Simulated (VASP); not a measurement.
Input of a VASP 6.6.1 run:

The input INCAR:

```
PREC = Accurate
ENCUT = 600
EDIFF = 1E-7
ISMEAR = -1
SIGMA = 0.05
LREAL = F
LASPH = T
NELM = 120
ALGO = Normal
ISIF = 3
LWAVE = F
LCHARG = F
IBRION = 2
NSW = 60
EDIFFG = -0.005
GGA_COMPAT = F
NELMIN = 4
```

KPOINTS

```
Automatic mesh
0
Gamma
  15 15 15
```

Contents of POSCAR:

```
Mg
1.0
    2.8575864359      0.0000000000      0.0000000000
    0.0000000000      2.8575864359      0.0000000000
    0.0000000000      0.0000000000      2.8575864359
Mg
1
Direct
    0.0000000000      0.0000000000      0.0000000000
```

Potentials or basis: VASP PAW LDA potentials, release 64 (Mg_sv).

Command:

```console
$ cat potpaw_LDA.64/Mg_sv/POTCAR > POTCAR
$ mpirun -np 1 vasp_std > vasp.out
```

(1) Predict the relaxed volume.

(2) What does it give for the relaxed cell?

(3) What does it give for the space group after relaxing (to 0.1 Å)?

Answers

(1) 25.59 Å³/atom.

(2) a = 2.947 Å, b = 2.947 Å, c = 2.947 Å, α = 90.00°, β = 90.00°, γ = 90.00°.

(3) Pm-3m (No. 221).

Caveat: the cutoff is under 1.25 times the usual one of these potentials, so pressure, stress and relaxed cells hold a basis-set (Pulay) error.

Refining the calculation:

A setting needs another look in the VASP run above. ENCUT = 600 eV leaves little margin over the default cutoff (ENMAX) of the Mg_sv potential. An incomplete basis shows most in the stress, where it acts as a false pressure (Pulay stress), and so also in a relaxed cell. The usual choice for stresses is about 1.3 times the largest ENMAX.

So the calculation was run again with this line in the INCAR, and nothing else changed:

```
ENCUT = 650
```

|  | first run | second run |
| --- | --- | --- |
| relaxed volume per atom (Å³) | 25.59 | 25.52 |
| relaxed length of the first cell vector (Å) | 2.947 | 2.944 |

Here the values hardly move, which could only be known by checking.

Both runs used VASP 6.6.1, the later one in a build with local bug fixes that don't change this comparison. The second took 25 s on one core of an Intel Xeon 6975P-C, on a shared host.
